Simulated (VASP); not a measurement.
# CrTeSe in VASP: further runs, part 2 of 2

VASP 6.6.1. Earlier steps stand in the parts before.

### Step 4. Relaxation of cell and atoms, PBE

This run uses another cell than the first one.

File INCAR:

```
PREC = Accurate
ENCUT = 600
EDIFF = 1E-6
ISMEAR = -1
SIGMA = 0.02
LREAL = F
LASPH = T
NELM = 80
ALGO = Normal
ISIF = 3
LWAVE = F
LCHARG = F
LDIPOL = T
IDIPOL = 3
DIPOL = 0.5 0.5 0.500
GGA = PE
IBRION = 2
NSW = 80
EDIFFG = -0.005
```

File KPOINTS:

```
regular mesh
0
Gamma
  12 12 1
```

File POSCAR:

```
CrTeSe
1.0
    3.5605218350      0.0000000000      0.0000000000
   -1.7802609175      3.0835023598      0.0000000000
    0.0000000000      0.0000000000     18.0000000000
Cr Se Te
1 1 1
Direct
    0.3333333333      0.6666666667      0.5000000000
    0.6666666667      0.3333333333      0.5965670839
    0.6666666667      0.3333333333      0.4034329161
```

Potentials or basis: VASP PAW PBE potentials, release 64 (Cr_pv, Se, Te).

Launch:

```console
cat potpaw_PBE.64/Cr_pv/POTCAR potpaw_PBE.64/Se/POTCAR potpaw_PBE.64/Te/POTCAR > POTCAR
mpirun -np 1 vasp_std > vasp.out
```

OUTCAR:

```text
PREC = Accurate
   ENCUT = 600
   EDIFF = 1E-6
   ISMEAR = -1
   LREAL = F
   LASPH = T
   NELM = 80
   ISIF = 3
   GGA = PE
   IBRION = 2
   NSW = 80
   EDIFFG = -0.005

 ion  position               nearest neighbor table
   1  0.333  0.667  0.500-   2 2.69   3 2.69   2 2.69   3 2.69   2 2.69   3 2.69
   2  0.667  0.333  0.597-   1 2.69   1 2.69   1 2.69
   3  0.667  0.333  0.403-   1 2.69   1 2.69   1 2.69

  LATTYP: Found a hexagonal cell.
 ALAT       =     3.5605218350
 C/A-ratio  =     5.0554387346

  Lattice vectors:

 A1 = (   3.5605218350,   0.0000000000,   0.0000000000)
 A2 = (  -1.7802609175,   3.0835023598,   0.0000000000)
 A3 = (   0.0000000000,   0.0000000000,  18.0000000000)

Analysis of symmetry for initial positions (statically):
=====================================================================
 Subroutine PRICEL returns:
 Original cell was already a primitive cell.

 Routine SETGRP: Setting up the symmetry group for a
 hexagonal supercell.

 Subroutine GETGRP returns: Found  6 space group operations
 (whereof  6 operations were pure point group operations)
 out of a pool of 24 trial point group operations.

The static configuration has the point symmetry C_3v.

Analysis of symmetry for dynamics (positions and initial velocities):
=====================================================================
 Subroutine PRICEL returns:
 Original cell was already a primitive cell.

 Routine SETGRP: Setting up the symmetry group for a
 hexagonal supercell.

 Subroutine GETGRP returns: Found  6 space group operations
 (whereof  6 operations were pure point group operations)
 out of a pool of 24 trial point group operations.

The dynamic configuration has the point symmetry C_3v.

 Subroutine INISYM returns: Found  6 space group operations
 (whereof  6 operations are pure point group operations),
 and found     1 'primitive' translations

----------------------------------------------------------------------------------------

                                     Primitive cell

  volume of cell :     197.6198

  direct lattice vectors                    reciprocal lattice vectors
     3.560521835  0.000000000  0.000000000     0.280857707  0.162153273  0.000000000
    -1.780260917  3.083502360  0.000000000     0.000000000  0.324306546  0.000000000
     0.000000000  0.000000000 18.000000000     0.000000000  0.000000000  0.055555556

  length of vectors
     3.560521835  3.560521835 18.000000000     0.324306546  0.324306546  0.055555556

  position of ions in fractional coordinates (direct lattice)
     0.333333333  0.666666667  0.500000000
     0.666666667  0.333333333  0.596567084
     0.666666667  0.333333333  0.403432916

  ion indices of the primitive-cell ions
   primitive index   ion index
                 1           1
                 2           2
                 3           3

----------------------------------------------------------------------------------------

 KPOINTS: regular mesh

Automatic generation of k-mesh.
 Grid dimensions read from file:
[... 72 lines left out ...]
   EMIN   =  10.00;   EMAX   =-10.00  energy-range for DOS
   EFERMI =   0.00;   METHOD = LEGACY
   ISMEAR =    -1;   SIGMA  =   0.02  broadening in eV -4-tet -1-fermi 0-gaus
   EFERMI_NEDOS =   21; number of points for ismear=-14 and -15
   IALGO  =     38    algorithm
   IMIX   =      4    mixing-type and parameters
     AMIX     =   0.40;   BMIX     =  1.00
     AMIX_MAG =   1.60;   BMIX_MAG =  1.00
  volume/ion in A,a.u.               =      65.87       444.53
  Fermi-wavevector in a.u.,A,eV,Ry     =   0.810715  1.532030  8.942558  0.657259
  Thomas-Fermi vector in A             =   1.919942
   LORBIT       =      0    0 simple, 1 ext, 2 COOP (PROOUT), +10 PAW based schemes
   GGA     = PE    functional components
   LHFCALC =     F    Hartree Fock is set to
   AEXX    =    0.0000 exact exchange contribution
   IVDW    =     0    specifies the selected vdW correction
   LEPSILON=     F    determine dielectric tensor
   LRPA    =     F    only Hartree local field effects (RPA)
 conjugate gradient relaxation of ions
 non-spin polarized calculation
  energy-cutoff  :      600.00
  volume of cell :      197.62
 maximum number of plane-waves:      6645
   NGX = 15   NGY = 15   NGZ = 71

--------------------------------------- Ionic step        1  -------------------------------------------

 number of electron      23.9999996 magnetization

 dipolmoment           0.000000      0.000000      0.038828 electrons x Angstroem

 Free energy of the ion-electron system (eV)
  ---------------------------------------------------
  ext. energy  EPLUGINS =         0.00000000
  ---------------------------------------------------
  free energy    TOTEN  =       -16.31329600 eV

  energy without entropy =      -16.31329588  energy(sigma->0) =      -16.31329594

------------------------ aborting loop because EDIFF is reached ----------------------------------------

  FORCE on cell =-STRESS in cart. coord.  units (eV):
  Direction    XX          YY          ZZ          XY          YZ          ZX
  --------------------------------------------------------------------------------------
  -------------------------------------------------------------------------------------
  Total       -4.6741279     -4.6741279     -5.3534972      0.0000000      0.0000000      0.0000000
  in kB      -37.8948968    -37.8948968    -43.4027968      0.0000000      0.0000000      0.0000000
  external PRESSURE =     -39.7308635 kB  Pullay stress =       0.0000000 kB
[... 24 lines left out ...]
--------------------------------------- Ionic step        2  -------------------------------------------

 number of electron      24.0000003 magnetization

 E-fermi :   0.0048     XC(G=0):  -4.7820

 val. band max:       -0.2015616332   @ k =   0.0000   0.0000   0.0000
 cond. band min:       0.1988967742   @ k =   0.3333   0.3333   0.0000
 fundamental gap:      0.4004584074
 Fermi energy:         0.0047986120

 k-point     1 :       0.0000    0.0000    0.0000
  band No.  band energies     occupation
      1     -43.0846      2.00000
      2     -43.0846      2.00000
      3     -43.0752      2.00000
      4     -14.8060      2.00000
      5     -13.1847      2.00000
      6      -5.9153      2.00000
[... 417 lines left out ...]
  FREE ENERGIE OF THE ION-ELECTRON SYSTEM (eV)
  ---------------------------------------------------
  free  energy   TOTEN  =       -16.8696025067 eV

  energy  without entropy=      -16.8696024858  energy(sigma->0) =      -16.86960250

[... ionic steps 4 to 12 ...]

--------------------------------------- Ionic step       13  -------------------------------------------

 number of electron      24.0000001 magnetization

------------------------ aborting loop because EDIFF is reached ----------------------------------------
[... 69 lines left out ...]
--------------------------------------- Ionic step       15  -------------------------------------------

 number of electron      24.0000001 magnetization

 dipolmoment          -0.000000      0.000000      0.042730 electrons x Angstroem

 Free energy of the ion-electron system (eV)
  ---------------------------------------------------
  ext. energy  EPLUGINS =         0.00000000
  ---------------------------------------------------
  free energy    TOTEN  =       -16.92987296 eV

  energy without entropy =      -16.92987296  energy(sigma->0) =      -16.92987296

 E-fermi :  -0.2951     XC(G=0):  -4.5954

 val. band max:       -0.6179070086   @ k =   0.0000   0.0000   0.0000
 cond. band min:       0.0045192323   @ k =   0.3333   0.3333   0.0000
 fundamental gap:      0.6224262410
 Fermi energy:        -0.2951493620

 k-point     1 :       0.0000    0.0000    0.0000
  band No.  band energies     occupation
      1     -43.4645      2.00000
      2     -43.4234      2.00000
      3     -43.4234      2.00000
      4     -14.5184      2.00000
      5     -13.3114      2.00000
      6      -5.8295      2.00000
[... 340 lines left out ...]
      5     -10.7141      2.00000
      6      -5.2638      2.00000
[... 8 lines left out ...]
     15       1.0167      0.00000
     16       2.4442      0.00000

------------------------ aborting loop because EDIFF is reached ----------------------------------------

 vacuum level on the upper side and lower side of the slab       (xc-potential included)         0.378        -0.395

  FORCE on cell =-STRESS in cart. coord.  units (eV):
  Direction    XX          YY          ZZ          XY          YZ          ZX
  --------------------------------------------------------------------------------------
  -------------------------------------------------------------------------------------
  Total       -0.0094985     -0.0094985     -0.0048508      0.0000000      0.0000000      0.0000000
  in kB       -0.0906606     -0.0906606     -0.0462994      0.0000000      0.0000000      0.0000000
  external PRESSURE =      -0.0758736 kB  Pullay stress =       0.0000000 kB
[... 18 lines left out ...]
  FREE ENERGIE OF THE ION-ELECTRON SYSTEM (eV)
  ---------------------------------------------------
  free  energy   TOTEN  =       -16.9298729640 eV

  energy  without entropy=      -16.9298729579  energy(sigma->0) =      -16.92987296

 reached required accuracy - stopping structural energy minimisation

 vacuum level on the upper side and lower side of the slab         4.834         4.038
```

CONTCAR:

```text
CrTeSe
   1.00000000000000
     3.3506191294534018    0.0000000000000000   -0.0000000000000000
    -1.6753095647267009    2.9017212844804012   -0.0000000000000000
    -0.0000000000000000    0.0000000000000000   17.2649256423278068
  Cr              Se              Te
     1     1     1
Direct
     0.3333333332999970    0.6666666667000030    0.5051230168397193
     0.6666666667000030    0.3333333332999970    0.5923760524340712
     0.6666666667000030    0.3333333332999970    0.4025009307262093

  0.00000000E+00  0.00000000E+00  0.00000000E+00
  0.00000000E+00  0.00000000E+00  0.00000000E+00
  0.00000000E+00  0.00000000E+00  0.00000000E+00
```

It took 27 min on 1 thread of Oxide Virtual Turin-like, shared host; peak memory 0.38 GiB.

What came out:

```
Free energy                           : -16.9299 eV
Relaxed cell                          : a = 3.351 Å, b = 3.351 Å, c = 17.265 Å, α = 90.00°, β = 90.00°, γ = 120.00°
Space group after relaxing (to 0.1 Å) : P3m1 (No. 156)
Energy gained by relaxing             : 205.5 meV/atom
Ionic steps                           : 15
Band gap on the k mesh                : 0.62 eV (least direct gap 0.65 eV)
```

Forces in eV/Å, atoms in the order of the input:
```
Cr   0.000  0.000 -0.003
Se   0.000  0.000  0.002
Te   0.000  0.000  0.001
```

The path:
```csv
step,energy change (eV),largest force (eV/Å),pressure (GPa),volume (Å³)
1,0.0000,2.3258,-3.97,197.62
2,-0.3068,2.5133,4.88,154.48
3,-0.5563,1.3040,0.14,169.51
4,-0.5566,1.2865,0.27,168.97
5,-0.6044,0.6533,0.23,167.34
6,-0.6125,0.2771,0.19,167.80
7,-0.6150,0.1270,-0.32,169.18
8,-0.6159,0.0289,-0.15,168.70
9,-0.6166,0.0223,0.01,167.85
10,-0.6166,0.0208,0.02,167.87
11,-0.6166,0.0174,-0.01,167.93
12,-0.6166,0.0194,-0.03,167.90
13,-0.6166,0.0184,0.00,167.77
14,-0.6166,0.0127,0.01,167.83
15,-0.6166,0.0026,-0.01,167.86
```

Final structure:
```
Cr Se Te
1.0
     3.35062    0.00000    0.00000
    -1.67531    2.90172    0.00000
     0.00000    0.00000   17.26493
Cr Se Te
1 1 1
Cartesian
  0.0000 1.9345 8.7209
  1.6753 0.9672 10.2273
  1.6753 0.9672 6.9491
```

Caveat: the volume moved by over 15 % at a fixed basis, so the end points are rough; semilocal functionals underestimate gaps, and a narrow one can read as zero; spin-orbit coupling is left out, which moves the levels of the heavy elements. Spin polarisation is off, so any magnetic state and its effect on volume and gap are missing.

### Step 5. Overview

```csv
task,level,cell,cutoff (eV),smearing,gap on the mesh (eV),largest force (eV/Å)
single point,r2SCAN,"a = 3.352, b = 3.352, c = 30.753 Å, angles 90.0, 90.0, 120.0°, 3 atoms, atomic positions A",520,fermi-dirac 0.02 eV,0.59,0.01
single point,r2SCAN,"a = 3.352, b = 3.352, c = 30.753 Å, angles 90.0, 90.0, 120.0°, 3 atoms, atomic positions A",520,gaussian 0.01 eV,0.59,0.01
relaxation of cell and atoms,PBE,"relaxed from a = 3.561, b = 3.561, c = 18.000 Å, angles 90.0, 90.0, 120.0°, 3 atoms, atomic positions B",600,fermi-dirac 0.02 eV,0.62,-
```

Alike in all rows: potentials or basis VASP PAW PBE potentials, release 64 (Cr_pv, Se, Te); no spin polarisation; k mesh 12 × 12 × 1.

Caveats: semilocal functionals underestimate gaps, and a narrow one can read as zero; spin-orbit coupling is left out, which moves the levels of the heavy elements; the PAW data sets were made with another functional, which shifts forces and pressure a little (at least some runs); the volume moved by over 15 % at a fixed basis, so the end points are rough (at least some runs).

Absolute energies hang on the potentials; compare differences alone.

A closer look at the VASP input:

A setting needs another look in one of the VASP runs behind these results (CrTeSe, PBE, 12×12×1 mesh). ISIF = 3 relaxes the whole cell, including the vector across the vacuum. That length has no physical value to relax to, so the relaxed volume means nothing, and if the vacuum shrinks the periodic images begin to interact. Only the in-plane vectors should relax.

So the calculation was run again with this line in the INCAR, and nothing else changed:

```
LATTICE_CONSTRAINTS = .TRUE. .TRUE. .FALSE.
```

|  | first run | second run |
| --- | --- | --- |
| length of the vector across the vacuum (Å) | 17.265 | 18.000 |
| relaxed length of the first cell vector (Å) | 3.351 | 3.350 |
| relaxed length of the second cell vector (Å) | 3.351 | 3.350 |
| gap on the k mesh (eV) | 0.62 | 0.62 |

The first run's third vector and volume are artefacts of the relaxation. The in-plane vectors agree to 0.002 Å, so those stand.

Both runs used VASP 6.6.1, the later one in a build with local bug fixes that don't change this comparison. The second took 11 min on one core of an Intel Xeon Platinum 8375C, on a shared host.
